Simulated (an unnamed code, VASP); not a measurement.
# SnSe2: VASP beside the unnamed code, part 2 of 2

Aim: how closely do two programs agree when they are given the same cell, functional and k mesh? Of the first pair: The structure shown is the end of the unnamed-code relaxation below.

VASP 6.6.1 and the unnamed code.

So far. Step 3 (VASP: single point, LDA, relaxed cell, pair 1): The run ends at a pressure of 0.03 GPa, with forces up to 0.029 eV/Å.

## 4. Comparison

Known differences besides the potentials themselves: the two LDA forms differ slightly; fixed occupations in the unnamed code, narrow Gaussian smearing in VASP; the unnamed code cuts the interaction across the vacuum, VASP repeats the sheet with a dipole correction; the data sets hold 46 valence electrons in the unnamed code (on its default PAW (the set named soft_2) files) and 26 in VASP; the cutoff is 420 eV in the unnamed code and 400 eV in VASP; VASP's log shows a relativistic correction to its local exchange, the unnamed code's none. Total energies have different zeros and are not compared.

Both answers:

```csv
quantity,unnamed code,VASP,difference
gap on the k mesh (eV),0.740,0.753,-0.013
```

At this near-relaxed geometry the largest component of a force difference is 29 meV/Å. A gap on the mesh is an upper bound, since the band edges may lie between its points. With vacuum in the cell, a pressure given here is an average over mostly empty space and none of the material.

## 5. The unnamed code: relaxation, LDA

The two programs are compared at the cell with which this relaxation starts, whose forces are those of its first step.

The structure compared here is the start of the unnamed-code relaxation; VASP solves that cell, so the two are compared at the walk's first step.

input.yaml reads:

```yaml
crystal:
  lattice:
    - [3.8, 0.0, 0.0]
    - [-1.9, 3.2909, 0.0]
    - [0.0, 0.0, 20.0]
  atoms:
    - { symbol: Sn, position: [0.0, 0.0, 0.5] }
    - { symbol: Se, position: [0.333333, 0.666667, 0.57659] }
    - { symbol: Se, position: [0.666667, 0.333333, 0.42341] }
  periodic: [true, true, false]
kpoints:
  mp_grid: { grid: [9, 9, 1] }
hamiltonian:
  xc: lda
scf:
  occupations: { method: gaussian, width: 0.02 }
output:
  forces: true
  stress: true
  eigenvalues: true
relax:
  adjacent_minimum: "off"
  f_tol: 0.005
  max_steps: 80
  cell: { stress_2d_tol: 0.02 }
```

The run is started by

```
$ dft run input.yaml --threads 2 --pin off --max-ram 5120MiB --backend cpu --events-out ev --progress --plain --runs-dir out
```

Numbers of over 12 decimals in the logs are rounded to 6 here.

The log of the run:

```text
[...]
° read free of the cell's end (the report's vacuum.weakly_bound_levels)
--- Relaxed structure (5 steps of the walk, 4 accepted, 1 SCFs on fresh bases) ---
[...]
cell:  # Å, volume = 368.2741 Å³
    - [3.769530, 0.0, 0]
    - [-1.884765, 3.264509, 0]
    - [0, 0, 29.927200]
  atoms:
    - { symbol: Sn, position: [0, 0, 0.334144] }
    - { symbol: Se, position: [0.333333, 0.666667, 0.386885] }
    - { symbol: Se, position: [0.666667, 0.333333, 0.281403] }
[key lines of the parts left out:]
SCF converged after 6 iterations
Free energy (F): -16646.864022 eV
Fermi energy:    -5.747120 eV
P = ½ c Tr σ = -0.0005 N/m
```

The job ended after 27 s (2 threads of Arm Neoverse V1, shared host; peak memory 0.58 GiB).

## 6. VASP: single point, LDA, start cell, pair 2

The same cell, functional (in two slightly different forms), mesh and smearing now go to VASP, with its own data sets.

INCAR reads:

```
SYSTEM = SnSe2
PREC = Accurate
ENCUT = 400
EDIFF = 1E-06
NELM = 120
ISMEAR = 0
SIGMA = 0.02
LREAL = .FALSE.
ALGO = Normal
GGA = CA
NBANDS = 19
LORBIT = 11
LWAVE = .FALSE.
LCHARG = .FALSE.
ISIF = 2
LDIPOL = .TRUE.
IDIPOL = 3
DIPOL = 0.5 0.5 0.334
LVHAR = .TRUE.
LASPH = .TRUE.
GGA_COMPAT = .FALSE.
EFERMI = MIDGAP
NELMDL = -8
KPAR = 2
```

POSCAR reads:

```
SnSe2
1.0
    3.8000020000      0.0000000000      0.0000000000
   -1.9000010000      3.2908980000      0.0000000000
    0.0000000000      0.0000000000     29.9272000000
Sn Se
1 2
Direct
    0.0000000000      0.0000000000      0.3341441899
    0.3333333333      0.6666666667      0.3853283969
    0.6666666667      0.3333333333      0.2829599829
```

KPOINTS reads:

```
Automatic mesh
0
Gamma
9 9 1
0 0 0
```

Potentials, in the order of the species: Sn_d and Se (LDA family, release 64).

The run is started by

```
$ mpirun -np 2 vasp_std
```

The log of the run:

```text
[... set-up lines as in an earlier step ...]
 entering main loop
       N       E                     dE             d eps       ncg     rms          rms(c)
DAV:   1     0.167762306521E+03    0.16776E+03   -0.94555E+03   552   0.842E+02
DAV:   2     0.577401277896E+01   -0.16199E+03   -0.15824E+03   597   0.212E+02
DAV:   3    -0.133901645340E+02   -0.19164E+02   -0.19113E+02   581   0.855E+01
DAV:   4    -0.139320409152E+02   -0.54188E+00   -0.54108E+00   615   0.174E+01
[...]
DAV:  22    -0.136097129798E+02   -0.12882E-05   -0.40776E-08   472   0.862E-04    0.152E-04
DAV:  23    -0.136097140576E+02   -0.10779E-05   -0.12227E-08   435   0.400E-04    0.237E-04
DAV:  24    -0.136097146533E+02   -0.59562E-06   -0.63610E-09   431   0.271E-04
   1 F= -.13609715E+02 E0= -.13609715E+02  d E =0.000000E+00
```

Parts of OUTCAR (step 6):

```text
  Total        0.0649093      0.0649093      1.1941796      0.0000000      0.0000000     -0.0000000
  in kB        0.2778774      0.2778773      5.1122947      0.0000000      0.0000000     -0.0000000
  external PRESSURE =       1.8893498 kB  Pullay stress =       0.0000000 kB

 POSITION                                       TOTAL-FORCE (eV/Angst)
 -----------------------------------------------------------------------------------
      0.00000      0.00000     10.00000        -0.000000     -0.000000      0.000000
     -0.00000      2.19393     11.53180        -0.000000     -0.000000      0.399163
      1.90000      1.09697      8.46820         0.000000      0.000000     -0.399163
 -----------------------------------------------------------------------------------
    total drift:                                0.000000      0.000000      0.000071

  FREE ENERGIE OF THE ION-ELECTRON SYSTEM (eV)
  ---------------------------------------------------
  free  energy   TOTEN  =       -13.6097146533 eV

  energy  without entropy=      -13.6097146533  energy(sigma->0) =      -13.60971465

[... 1 part as in an earlier step ...]

[... 2 further parts left out ...]
[key lines of the parts left out:]
E-fermi :  -3.7334
```

The run ends at a pressure of 0.19 GPa, with forces up to 0.40 eV/Å.

## 7. Comparison

What differs besides the data sets and the points named for the pairs above, as far as they apply: the data sets hold 46 valence electrons in the unnamed code (on its default PAW (the set named soft_2) files) and 26 in VASP; the unnamed code takes its cutoff from its data sets, VASP runs at 400 eV. Total energies have different zeros and are not compared.

Forces (eV/Å; atoms numbered as in POSCAR):

```
atom       unnamed x, y, z          VASP x, y, z
 Sn1   0.000, 0.000, 0.000   0.000, 0.000, 0.000
 Se2   0.000, 0.000, 0.369   0.000, 0.000, 0.399
 Se3  0.000, 0.000, -0.369  0.000, 0.000, -0.399
```

The forces differ by 14 meV/Å r.m.s., which is 7.6 % of the r.m.s. force of 0.188 eV/Å (both taken over all components). With vacuum in the cell, a pressure given here is an average over mostly empty space and none of the material.

## 8. Outcome

```
r.m.s. force difference (single point, LDA, relaxed cell, pair 1) : 13 meV/Å
r.m.s. force difference (single point, LDA, start cell, pair 2)   : 14 meV/Å
```

The r.m.s. force difference is 14 meV/Å (single point, LDA, start cell, pair 2), beyond the 12 meV/Å picked in this series as the mark of a large difference. The data sets hold unlike numbers of valence electrons (46 in the unnamed code and 26 in VASP), so part of the differences comes from the potentials. What causes the difference of the single point, LDA, relaxed cell, pair 1 pair stays open here. What causes the difference of the single point, LDA, start cell, pair 2 pair stays open here. 2 further runs of this series are not shown here. How closely two codes agree says nothing of how well the functional describes the real material.

[Lines on the potential files, build, host, timing and source positions are cut from VASP's logs without a mark.]

[Logs are printed without paths, hosts, clocks, repeated set-up lines and the standing remarks that a program may print on its own settings, such as how far it seeks lower states.]

[Hosts, paths, dates, database ids (printed as entryN), source tags and the programs' standing remarks are cut or masked in the printed files.]
